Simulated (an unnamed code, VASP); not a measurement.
# LuAlN2 at 6 levels of theory: results, times and hardware

The system is a crystal of composition LuAlN2. A run at the G₀W₀@PBE level (4 atoms, 6×6×4 k mesh) finished in 28 min in VASP, with 1 MPI rank on an Intel Xeon.

Cell: 4 atoms, space group P4/mmm, edges of 3.171, 3.171 and 4.478 Å, angles of 90°, 11.26 Å³ per atom. Single points, run with VASP 6.6.1. Settings: no spin polarisation.

| Method | Basis | k mesh | Gap (eV) | Pressure (GPa) | Wall time | Hardware | Notes |
| --- | --- | --- | --- | --- | --- | --- | --- |
| PBE | PAW (Al, Lu, N), 520 eV | 6×6×4 | 0.54 | 5.0 | 20 s | 1 MPI rank, Intel Xeon | also forces, stress and fields on a grid |
| r²SCAN | PAW (Al, Lu, N), 660 eV | 6×6×4 | 0.97 | 1.1 | 2.6 min | 1 MPI rank, Intel Xeon | also forces and stress |
| HSE06 | PAW (Al, Lu, N), 520 eV | 4×4×4 | 1.80 | 2.0 | 46 min | 1 MPI rank, AMD EPYC (Zen 5) | also forces and stress |
| G₀W₀@LDA | PAW (Al_GW, Lu, N_GW), 500 eV | 4×4×2 | 1.41 | – | 2.6 min | 1 MPI rank, Intel Xeon | 49 bands; screening to 100 eV; PRECFOCK = Fast |
| G₀W₀@PBE | PAW (Al_GW, Lu, N_GW), 500 eV | 6×6×4 | 1.38 | – | 28 min | 1 MPI rank, Intel Xeon | 78 bands; screening to 150 eV; PRECFOCK = Fast |
| G₀W₀@r²SCAN | PAW (Al_GW, Lu, N_GW), 500 eV | 4×4×4 | 1.51 | – | 12 min | 1 MPI rank, AMD EPYC (Zen 5) | 78 bands; screening to 150 eV; PRECFOCK = Fast |

No ratio to PBE is drawn for the higher levels, since the runs differ in hardware or settings. The 1.41 eV of G₀W₀@LDA is a quasiparticle gap; its starting point has 0.31 eV. The times of r²SCAN and HSE06 include a first step with PBE, which took 45 s and 15 s. Of the 12 min for G₀W₀@r²SCAN, the GW step itself took 8.8 min.

The cell is the same as above. Single points with forces and stress, run with the unnamed code. Settings: no spin polarisation.

| Method | Basis | k mesh | Gap (eV) | Pressure (GPa) | Notes |
| --- | --- | --- | --- | --- | --- |
| PBE | PAW, 420 eV | 8×8×6 | 0.54 | 4.1 | also bands on a path |
| r²SCAN | PAW, 500 eV | 6×6×4 | 0.95 | 0.1 |  |
| HSE06 | PAW, 420 eV | 6×6×4 | 1.77 | 0.8 | also bands on a path |

No ratio to PBE is drawn for r²SCAN or HSE06, since the runs differ in hardware or settings.

Starting cell: 4 atoms, space group P4/mmm, edges of 3.193, 3.193 and 4.512 Å, angles of 90°, 11.50 Å³ per atom. Relaxation of cell and atoms, run with the unnamed code. Settings: plane waves to 500 eV with PAW; an 8×8×6 k mesh; no spin polarisation. r²SCAN result: relaxed volume 11.26 Å³/atom, gap 0.95 eV.

Each step of the G₀W₀@PBE run was launched with `mpirun -np 1 vasp_std > vasp.out`.

Each time is the wall time of a single run on a shared host, where other jobs can slow it. The unnamed code was a development build of December 2026. Gaps are read on the k mesh, which can miss the band edges. The 4×4×2 mesh is coarse, and a denser one would cost more. Results belong to these settings; their convergence is not shown here.

A second look at the settings:

There is a warning in the output of one of the VASP runs behind these results (LuAlN2, GW on LDA, 4×4×2 mesh):

```
Automatic setting of frequency mesh for GW failed. Frequency mesh
properly not suitable for determining QP energies. Consider
increasing number of kpoints.
```

The frequency grid, with NOMEGA = 96 and OMEGAMAX = 20, is too coarse for a Kohn–Sham gap of 0.31 eV. The warning speaks of k-points, but it appears when OMEGAMAX/NOMEGA is more than about half the Kohn–Sham gap, and a denser frequency grid ends it on the same k mesh.

The run was repeated with this line in the INCAR, and nothing else changed:

```
NOMEGA = 192
```

The warning no longer appears. A third run, with NOMEGA = 288, tests whether that is enough.

|  | first run | second run | third run |
| --- | --- | --- | --- |
| quasiparticle gap (eV) | 1.41 | 1.39 | 1.38 |
| least direct quasiparticle gap (eV) | 1.45 | 1.43 | 1.40 |

Here the coarse grid did little harm: the three values of the gap lie within 0.03 eV, and those of the direct gap within 0.05 eV. That could only be known by checking. The k mesh, the bands and the response cutoff are unchanged, so this says nothing about their convergence.

All runs used VASP 6.6.1, the later ones in a build with local bug fixes that don't change this comparison. The second took 116 s on one core of an Intel Xeon 6975P-C, on a shared host.

Launch command of one of the unnamed-code runs: `dft run input.yaml --threads 2 --pin off --max-ram 2211MiB --backend cpu --events-out ev --progress --plain --runs-dir out`
